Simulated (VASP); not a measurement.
# Ir (Fm-3m) in VASP: notebook

Ir is run at these levels: PBE; tasks: relaxation of cell and atoms, single point.

Program: VASP 6.6.1. These are calculated values, not measurements. Logs are shortened: lines on timing, memory, paths and dates and some standing lists are left out, and cuts for length are marked.

**1. The cell of the first run**

Symmetry: Fm-3m, No. 225, cubic system. Conventional cell: a = 3.854 Å, b = 3.854 Å, c = 3.854 Å, α = 90.00°, β = 90.00°, γ = 90.00°. Ir (site symmetry m-3m) has 12 Ir at 2.73 Å within 3.6 Å.

**2. Relaxation of cell and atoms, PBE**

INCAR reads:

```
PREC = Accurate ; ENCUT = 500
EDIFF = 1E-7 ; ISMEAR = -1
SIGMA = 0.5 ; LREAL = F
LASPH = T ; NELM = 120
ALGO = Normal ; ISIF = 3
LWAVE = F ; LCHARG = F
GGA = PE ; IBRION = 2
NSW = 80 ; EDIFFG = -0.005
GGA_COMPAT = F ; NELMIN = 4
```

KPOINTS reads:

```
Automatic mesh
0
Gamma
  17 17 17
```

POSCAR reads:

```
Ir
1.0
    0.0000000000      1.9269647000      1.9269647000
    1.9269647000      0.0000000000      1.9269647000
    1.9269647000      1.9269647000      0.0000000000
Ir
1
Direct
    0.0000000000      0.0000000000      0.0000000000
```

Potentials or basis: VASP PAW PBE potentials, release 64 (Ir).

Launch:

```bash
$ cat potpaw_PBE.64/Ir/POTCAR > POTCAR
$ mpirun -np 1 vasp_std > vasp.out
```

OUTCAR:

```text
PREC = Accurate
   ENCUT = 500
   EDIFF = 1E-7
   ISMEAR = -1
   LREAL = F
   LASPH = T
   NELM = 120
   ISIF = 3
   GGA = PE
   IBRION = 2
   NSW = 80
   EDIFFG = -0.005
   NELMIN = 4

 ion  position               nearest neighbor table
   1  0.000  0.000  0.000-

  LATTYP: Found a face centered cubic cell.
 ALAT       =     3.8539294000

  Lattice vectors:

 A1 = (   0.0000000000,   1.9269647000,   1.9269647000)
 A2 = (   1.9269647000,   0.0000000000,   1.9269647000)
 A3 = (   1.9269647000,   1.9269647000,   0.0000000000)

Analysis of symmetry for initial positions (statically):
=====================================================================
 Subroutine PRICEL returns:
 Original cell was already a primitive cell.

 Routine SETGRP: Setting up the symmetry group for a
 face centered cubic supercell.

 Subroutine GETGRP returns: Found 48 space group operations
 (whereof 48 operations were pure point group operations)
 out of a pool of 48 trial point group operations.

The static configuration has the point symmetry O_h .

Analysis of symmetry for dynamics (positions and initial velocities):
=====================================================================
 Subroutine PRICEL returns:
 Original cell was already a primitive cell.

 Routine SETGRP: Setting up the symmetry group for a
 face centered cubic supercell.

 Subroutine GETGRP returns: Found 48 space group operations
 (whereof 48 operations were pure point group operations)
 out of a pool of 48 trial point group operations.

The dynamic configuration has the point symmetry O_h .

 Subroutine INISYM returns: Found 48 space group operations
 (whereof 48 operations are pure point group operations),
 and found     1 'primitive' translations

----------------------------------------------------------------------------------------

                                     Primitive cell

  volume of cell :      14.3104

  direct lattice vectors                    reciprocal lattice vectors
     0.000000000  1.926964700  1.926964700    -0.259475433  0.259475433  0.259475433
     1.926964700  0.000000000  1.926964700     0.259475433 -0.259475433  0.259475433
     1.926964700  1.926964700  0.000000000     0.259475433  0.259475433 -0.259475433

  length of vectors
     2.725139613  2.725139613  2.725139613     0.449424633  0.449424633  0.449424633

  position of ions in fractional coordinates (direct lattice)
     0.000000000  0.000000000  0.000000000

  ion indices of the primitive-cell ions
   primitive index   ion index
                 1           1

----------------------------------------------------------------------------------------

 KPOINTS: Automatic mesh

Automatic generation of k-mesh.
 Grid dimensions read from file:
 generate k-points for:   17   17   17

 Generating k-lattice:

  Cartesian coordinates                     Fractional coordinates (reciprocal lattice)
    -0.015263261  0.015263261  0.015263261     0.058823529  0.000000000  0.000000000
     0.015263261 -0.015263261  0.015263261     0.000000000  0.058823529  0.000000000
     0.015263261  0.015263261 -0.015263261     0.000000000  0.000000000  0.058823529

  Length of vectors
     0.026436743  0.026436743  0.026436743

  Shift w.r.t. Gamma in fractional coordinates (k-lattice)
     0.000000000  0.000000000  0.000000000

 Subroutine IBZKPT returns following result:
 ===========================================

 Found    165 irreducible k-points:

 Following reciprocal coordinates:
            Coordinates               Weight
  0.000000  0.000000  0.000000      1.000000
  0.058824  0.000000  0.000000      8.000000
  0.117647  0.000000  0.000000      8.000000
  0.176471  0.000000  0.000000      8.000000
  0.235294  0.000000  0.000000      8.000000
  0.294118  0.000000  0.000000      8.000000
[... 16 lines left out ...]
 -0.176471  0.058824  0.000000     24.000000
 -0.117647  0.058824  0.000000     24.000000
 [... further k-points ...]
   k-points           NKPTS =    165   k-points in BZ     NKDIM =    165   number of bands    NBANDS=      8
   number of dos      NEDOS =    301   number of ions     NIONS =      1
   total plane-waves  NPLWV =   8000
   dimension x,y,z NGX =    20 NGY =   20 NGZ =   20
   dimension x,y,z NGXF=    40 NGYF=   40 NGZF=   40
   ions per type =               1
   NGX,Y,Z   is equivalent  to a cutoff of  12.20, 12.20, 12.20 a.u.
   NGXF,Y,Z  is equivalent  to a cutoff of  24.40, 24.40, 24.40 a.u.
 SYSTEM =  unknown system
   PREC   = accura    normal or accurate (medium, high low for compatibility)
   ISTART =      0    job   : 0-new  1-cont  2-samecut
   ICHARG =      2    charge: 1-file 2-atom 10-const
   ISPIN  =      1    spin polarized calculation?
   LNONCOLLINEAR =      F non collinear calculations
   LSORBIT =      F    spin-orbit coupling
   LASPH  =      T    aspherical Exc in radial PAW
   ENCUT  =  500.0 eV  36.75 Ry    6.06 a.u.   4.97  4.97  4.97*2*pi/ulx,y,z
   NELM   =    120;   NELMIN=  4; NELMDL= -5     # of ELM steps
   EDIFF  = 0.1E-06   stopping-criterion for ELM
   LREAL  =      F    real-space projection
   EDIFFG = -.5E-02   stopping-criterion for IOM
   NSW    =     80    number of steps for IOM
   IBRION =      2    ionic relax: 0-MD 1-quasi-New 2-CG
   NFREE  =      1    steps in history (QN), initial steepest desc. (CG)
   ISIF   =      3    stress and relaxation
   ISYM   =      2    0-nonsym 1-usesym 2-fastsym
   POTIM  = 0.5000    time-step for ionic-motion
   TEBEG  =    0.0;   TEEND  =   0.0 temperature during run
   PSTRESS=    0.0 pullay stress
   NELECT =       9.0000    total number of electrons
   NUPDOWN=      -1.0000    fix difference up-down
   EMIN   =  10.00;   EMAX   =-10.00  energy-range for DOS
   EFERMI =   0.00;   METHOD = LEGACY
   ISMEAR =    -1;   SIGMA  =   0.50  broadening in eV -4-tet -1-fermi 0-gaus
   EFERMI_NEDOS =   21; number of points for ismear=-14 and -15
   IALGO  =     38    algorithm
   IMIX   =      4    mixing-type and parameters
     AMIX     =   0.40;   BMIX     =  1.00
     AMIX_MAG =   1.60;   BMIX_MAG =  1.00
  volume/ion in A,a.u.               =      14.31        96.57
  Fermi-wavevector in a.u.,A,eV,Ry     =   1.402615  2.650559 26.767146  1.967330
  Thomas-Fermi vector in A             =   2.525359
   LORBIT       =      0    0 simple, 1 ext, 2 COOP (PROOUT), +10 PAW based schemes
   GGA     = PE    functional components
   LHFCALC =     F    Hartree Fock is set to
   AEXX    =    0.0000 exact exchange contribution
   IVDW    =     0    specifies the selected vdW correction
   LEPSILON=     F    determine dielectric tensor
   LRPA    =     F    only Hartree local field effects (RPA)
 conjugate gradient relaxation of ions
 non-spin polarized calculation
  energy-cutoff  :      500.00
  volume of cell :       14.31
 maximum number of plane-waves:       374
   NGX =  9   NGY =  9   NGZ =  9

--------------------------------------- Ionic step        1  -------------------------------------------

 number of electron       9.0000000 magnetization

 Free energy of the ion-electron system (eV)
  ---------------------------------------------------
  ext. energy  EPLUGINS =         0.00000000
  ---------------------------------------------------
  free energy    TOTEN  =        -9.25489121 eV

  energy without entropy =       -8.44579942  energy(sigma->0) =       -8.85034532

 E-fermi :  10.1719     XC(G=0): -13.9148

 val. band max:       10.1243792428   @ k =  -0.2353   0.3529   0.1176
 cond. band min:      10.1872902830   @ k =   0.2941   0.2353   0.0000
 fundamental gap:      0.0629110402
 Fermi energy:        10.1719330357

 k-point     1 :       0.0000    0.0000    0.0000
  band No.  band energies     occupation
      1      -0.7868      2.00000
      2       6.4279      1.99888
      3       6.4279      1.99888
      4       6.4279      1.99888
      5       9.0649      1.80300
      6       9.0649      1.80300
      7      24.5604      0.00000
      8      30.0626      0.00000

 k-point     2 :       0.0588    0.0000    0.0000
  band No.  band energies     occupation
      1      -0.6345      2.00000
      2       6.3465      1.99905
      3       6.4940      1.99872
      4       6.4940      1.99872
      5       9.0223      1.81763
      6       9.0223      1.81763
      7      24.8231      0.00000
      8      29.2430      0.00000

 k-point     3 :       0.1176    0.0000    0.0000
  band No.  band energies     occupation
      1      -0.1950      2.00000
      2       6.1416      1.99937
      3       6.6635      1.99821
      4       6.6635      1.99821
      5       8.9342      1.84482
      6       8.9342      1.84482
      7      25.5350      0.00000
      8      27.6832      0.00000
[... 314 lines left out ...]
 VOLUME and BASIS-vectors are now :
 -----------------------------------------------------------------------------
  energy-cutoff  :      500.00
  volume of cell :       14.90
      direct lattice vectors                 reciprocal lattice vectors
    -0.000000000  1.952892847  1.952892847    -0.256030432  0.256030432  0.256030432
     1.952892847  0.000000000  1.952892847     0.256030432 -0.256030432  0.256030432
     1.952892847  1.952892847  0.000000000     0.256030432  0.256030432 -0.256030432

 POSITION                                       TOTAL-FORCE (eV/Angst)
 -----------------------------------------------------------------------------------
      0.00000      0.00000      0.00000         0.000000     -0.000000     -0.000000
 -----------------------------------------------------------------------------------
    total drift:                                0.000000      0.000000      0.000000

  FREE ENERGIE OF THE ION-ELECTRON SYSTEM (eV)
  ---------------------------------------------------
  free  energy   TOTEN  =        -9.2761863381 eV

  energy  without entropy=       -8.4171743820  energy(sigma->0) =       -8.84668036

--------------------------------------- Ionic step        4  -------------------------------------------

 number of electron       9.0000000 magnetization

 Free energy of the ion-electron system (eV)
  ---------------------------------------------------
  ext. energy  EPLUGINS =         0.00000000
  ---------------------------------------------------
  free energy    TOTEN  =        -9.27624822 eV

  energy without entropy =       -8.41965232  energy(sigma->0) =       -8.84795027

 E-fermi :   9.5329     XC(G=0): -13.6883

 val. band max:        9.4884669669   @ k =  -0.2353   0.3529   0.1176
 cond. band min:       9.5394317896   @ k =   0.2941   0.2353   0.0000
 fundamental gap:      0.0509648227
 Fermi energy:         9.5329481559

 k-point     1 :       0.0000    0.0000    0.0000
  band No.  band energies     occupation
      1      -1.0258      2.00000
      2       6.0041      1.99828
      3       6.0041      1.99828
      4       6.0041      1.99828
      5       8.4836      1.78156
      6       8.4836      1.78156
      7      23.9826      0.00000
      8      29.2584      0.00000

 k-point     2 :       0.0588    0.0000    0.0000
  band No.  band energies     occupation
      1      -0.8795      2.00000
      2       5.9281      1.99852
      3       6.0667      1.99805
      4       6.0667      1.99805
      5       8.4444      1.79634
      6       8.4444      1.79634
      7      24.2296      0.00000
      8      28.4513      0.00000

 k-point     3 :       0.1176    0.0000    0.0000
  band No.  band energies     occupation
      1      -0.4565      2.00000
      2       5.7359      1.99899
      3       6.2273      1.99731
      4       6.2273      1.99731
      5       8.3639      1.82397
      6       8.3639      1.82397
      7      24.8981      0.00000
      8      26.9010      0.00000
[... 244 lines left out ...]
 VOLUME and BASIS-vectors are now :
 -----------------------------------------------------------------------------
  energy-cutoff  :      500.00
  volume of cell :       14.87
      direct lattice vectors                 reciprocal lattice vectors
    -0.000000000  1.951653903  1.951653903    -0.256192965  0.256192965  0.256192965
     1.951653903  0.000000000  1.951653903     0.256192965 -0.256192965  0.256192965
     1.951653903  1.951653903  0.000000000     0.256192965  0.256192965 -0.256192965

 POSITION                                       TOTAL-FORCE (eV/Angst)
 -----------------------------------------------------------------------------------
      0.00000      0.00000      0.00000         0.000000     -0.000000     -0.000000
 -----------------------------------------------------------------------------------
    total drift:                                0.000000     -0.000000     -0.000000

  FREE ENERGIE OF THE ION-ELECTRON SYSTEM (eV)
  ---------------------------------------------------
  free  energy   TOTEN  =        -9.2762482208 eV

  energy  without entropy=       -8.4196523234  energy(sigma->0) =       -8.84795027

 reached required accuracy - stopping structural energy minimisation
```

It took 51 s on 1 thread of Intel Xeon 8481C, shared host; peak memory 0.15 GiB.

What came out:

* Free energy: -9.2762 eV
* Relaxed volume: 14.87 Å³/atom
* Relaxed cell: a = 2.760 Å, b = 2.760 Å, c = 2.760 Å, α = 60.00°, β = 60.00°, γ = 60.00°
* Space group after relaxing (to 0.1 Å): Fm-3m (No. 225)
* Energy gained by relaxing: 21.4 meV/atom
* Ionic steps: 4
* Pressure after relaxing: 0.0 GPa
* Band gap on the k mesh: zero (an odd number of electrons rules out a gap without spin polarisation)

The path:
```
step  energy change (eV)  largest force (eV/Å)  pressure (GPa)  volume (Å³)
   1              0.0000                0.0000           12.88        14.31
   2              0.1677                0.0000          -26.93        16.83
   3             -0.0213                0.0000           -0.62        14.90
   4             -0.0214                0.0000           -0.05        14.87
```

Final structure:
```cif
data_structure
_symmetry_space_group_name_H-M 'P 1'
_symmetry_Int_Tables_number 1
_cell_length_a 2.7601
_cell_length_b 2.7601
_cell_length_c 2.7601
_cell_angle_alpha 60.000
_cell_angle_beta 60.000
_cell_angle_gamma 60.000
_cell_volume 14.87
loop_
_atom_site_label
_atom_site_type_symbol
_atom_site_fract_x
_atom_site_fract_y
_atom_site_fract_z
_atom_site_occupancy
Ir1 Ir 0.00000 0.00000 0.00000 1
```

Caveat: so wide a smearing shifts energies and pressures; spin-orbit coupling is left out, which moves the levels of the heavy elements.

**3. Single point, PBE**

INCAR reads:

```
  PREC = Accurate
  ENCUT = 500
  EDIFF = 1E-6
  ISMEAR = -1
  SIGMA = 0.5
  LREAL = F
  LASPH = T
  NELM = 120
  ALGO = Normal
  ISIF = 2
  LWAVE = F
  LCHARG = F
  GGA = PE
  NBANDS = 86
  GGA_COMPAT = F
```

KPOINTS reads:

```
regular mesh
0
Gamma
  3 3 3
```

POSCAR reads:

```
Ir
1.0
   -3.9008959199      3.9008959199      3.9008959199
    3.9008959199     -3.9008959199      3.9008959199
    3.9008959199      3.9008959199     -3.9008959199
Ir
16
Direct
    0.0000000000      0.0000000000      0.0000000000
    0.0000000000      0.2500000000      0.7500000000
    0.0000000000      0.5000000000      0.5000000000
    0.0000000000      0.7500000000      0.2500000000
    0.2500000000      0.0000000000      0.7500000000
    0.2500000000      0.2500000000      0.5000000000
    0.2500000000      0.5000000000      0.2500000000
    0.2500000000      0.7500000000      0.0000000000
    0.5000000000      0.0000000000      0.5000000000
    0.5000000000      0.2500000000      0.2500000000
    0.5000000000      0.5000000000      0.0000000000
    0.5000000000      0.7500000000      0.7500000000
    0.7500000000      0.0000000000      0.2500000000
    0.7500000000      0.2500000000      0.0000000000
    0.7500000000      0.5000000000      0.7500000000
    0.7500000000      0.7500000000      0.5000000000
```

Potentials or basis: VASP PAW PBE potentials, release 64 (Ir).

Launch:

```bash
$ cat potpaw_PBE.64/Ir/POTCAR > POTCAR
$ mpirun -np 1 vasp_std > vasp.out
```

Wall time 4.1 min (1 thread of Intel Xeon (Emerald Rapids), shared host); peak memory 0.36 GiB.

The run converged. Its results:

| Item | Value |
| --- | --- |
| Free energy | -148.4881 eV |
| Pressure | 0.0 GPa |
| Band gap on the k mesh | zero (filled and empty bands touch) |

Levels at points of the mesh, in eV from the Fermi level:
```csv
k point,band 68,band 69,band 70,band 71,band 72,band 73,band 74,band 75
"(0.00, 0.00, 0.00)",-1.19,-1.19,-1.19,-1.06,-1.06,0.85,0.85,0.85
```

Caveat: the k points lie up to 0.38 Å⁻¹ apart; the highest band isn't always empty, so the run may have too few bands; so wide a smearing shifts energies and pressures; spin-orbit coupling is left out, which moves the levels of the heavy elements.

The gap in the log of VASP goes by the Fermi energy; the results here count the filled bands.

Follow-up:

There is a warning in the output of one of the VASP runs behind these results (Ir, PBE, 3×3×3 mesh):

```
Your highest band is occupied at some k-points! Unless you are
performing a calculation for an insulator or semiconductor, without
unoccupied bands, you have included TOO FEW BANDS!! Please increase
the parameter NBANDS in file INCAR to ensure that the highest band
is unoccupied at all k-points. It is always recommended to include
a few unoccupied bands to accelerate the convergence of
molecular-dynamics runs (even for insulators or semiconductors),
since the presence of unoccupied bands improves wavefunction
prediction and helps to suppress 'band-crossings'.
```

With 86 bands the highest one wasn't always empty. A run without an empty band can't tell whether further states should be occupied, and if they should, its results are off.

The run was repeated with this line in the INCAR, all else as before:

```
NBANDS = 121
```

The warning no longer appears.

|  | first run | second run |
| --- | --- | --- |
| energy per atom, σ → 0 (eV) | -8.8691 | -8.8646 |

With the change the energy per atom rises by 0.0045 eV. As far as this setting goes, the second run's values are the better ones. The other settings and the input cell are as before, and weren't tested.

Both runs used VASP 6.6.1, the later one in a build with local bug fixes that don't change this comparison. The second took 104 s on one core of an Intel Xeon 6975P-C, on a shared host.
